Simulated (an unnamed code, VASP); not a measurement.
**Two plane-wave programs on Si2Ge3**

File INCAR:

```
SYSTEM = Si2Ge3
  PREC = Accurate
  ENCUT = 600
  EDIFF = 1E-7
  ISMEAR = 0
  SIGMA = 0.1
  LREAL = .FALSE.
  LASPH = .TRUE.
  NELM = 80
  ALGO = Normal
  ISIF = 3
  LWAVE = .FALSE.
  LCHARG = .FALSE.
  GGA = PE
  IBRION = 2
  NSW = 90
  EDIFFG = -0.04
```

The input KPOINTS:

```
Automatic mesh
0
G
  6 6 2
  0 0 0
```

File POSCAR:

```
Si2Ge3
1.0
    2.7893261400      0.0000000000      0.0000000000
   -1.3946630700      2.4156272900      0.0000000000
    0.0000000000      0.0000000000     13.0966969500
Si Ge
2 3
Direct
    0.0000000000      0.0000000000      0.9000000000
    0.0000000000      0.0000000000      0.1000000000
    0.0000000000      0.0000000000      0.3000000000
    0.0000000000      0.0000000000      0.5000000000
    0.0000000000      0.0000000000      0.7000000000
```

Input for the unnamed code:

```yaml
crystal:
  lattice:
    - [2.78932614, 0.0, 0.0]
    - [-1.39466307, 2.41562729, 0.0]
    - [0.0, 0.0, 13.09669695]
  atoms:
    - { symbol: Si, position: [0.0, 0.0, 0.9] }
    - { symbol: Si, position: [0.0, 0.0, 0.1] }
    - { symbol: Ge, position: [0.0, 0.0, 0.3] }
    - { symbol: Ge, position: [0.0, 0.0, 0.5] }
    - { symbol: Ge, position: [0.0, 0.0, 0.7] }
basis:
  ecutwfc: 420
kpoints:
  mp_grid: { grid: [6, 6, 2] }
hamiltonian:
  xc: pbe
scf:
  occupations: { method: gaussian, width: 0.1 }
  lower_state_search: "off"
output:
  forces: true
  stress: true
  eigenvalues: true
relax:
  adjacent_minimum: "off"
  f_tol: 0.04
  max_steps: 70
  cell: { stress_tol: 0.4 }
```

Alike in both runs: task relaxation of cell and atoms; functional PBE; k mesh 6 × 6 × 2; occupations gaussian, width 0.1 eV; no spin polarisation.

```csv
,VASP,unnamed code
version,VASP 6.6.1,unnamed code
potentials or method,"VASP PAW PBE potentials, release 64 (Si, Ge_d), cutoff 600 eV","scalar-relativistic, plane waves, PAW"
valence electrons in the cell,50,50
```

```csv
,VASP,unnamed code,unnamed code less VASP
"gap on the k mesh at the Fermi level, each at its own relaxed structure (eV)",none,none,-
relaxed volume (Å³/atom),18.03,17.95,-0.081
relaxed length of the cell vector where the two differ most in proportion (Å),13.694,13.643,-0.0504
```

A gap of «none» marks a metal or a gap that the smearing closes.

The k mesh is coarse, so the values compare programs but aren't converged. Noted on VASP's run: too few bands were computed for a metal, which may touch its energy and stress.

Time and hardware:

|  | unnamed code | VASP |
| --- | --- | --- |
| wall time | 14 s | not given |
| run on | 1 thread | 1 core |
| processor | Arm Neoverse V1 | Intel Xeon 8259CL |
| launch command | `dft run input.yaml --threads 1 --pin off --max-ram 2560MiB --backend cpu --events-out ev --progress --plain --runs-dir out` | `mpirun -np 1 vasp_std > vasp.out` |

Each run was timed once on a shared host, so it is rough. The unnamed code's time covers its whole relaxation, of 4 steps. The unnamed code was a development build.

Checking the settings:

There is a warning in the output of the VASP run above:

```
Your highest band is occupied at some k-points! Unless you are
performing a calculation for an insulator or semiconductor, without
unoccupied bands, you have included TOO FEW BANDS!! Please increase
the parameter NBANDS in file INCAR to ensure that the highest band
is unoccupied at all k-points. It is always recommended to include
a few unoccupied bands to accelerate the convergence of
molecular-dynamics runs (even for insulators or semiconductors),
since the presence of unoccupied bands improves wavefunction
prediction and helps to suppress 'band-crossings'.
```

With 30 bands the highest one wasn't always empty. A run without an empty band can't tell whether further states should be occupied, and if they should, its results are off.

So the calculation was run again with this line in the INCAR, and nothing else changed:

```
NBANDS = 42
```

The warning no longer appears.

|  | first run | second run |
| --- | --- | --- |
| energy per atom, σ → 0 (eV) | -4.5712 | -4.5782 |
| relaxed volume per atom (Å³) | 18.03 | 18.00 |
| relaxed length of the third cell vector (Å) | 13.694 | 13.629 |

With the change the energy per atom falls by 0.0070 eV. As far as this setting goes, the second run's values are the better ones. But the second run ends far from its input cell, whose plane waves it kept, so it should be relaxed again from there. The other settings and the input cell are as before, and weren't tested.

Both runs used VASP 6.6.1, the later one in a build with local bug fixes that don't change this comparison.
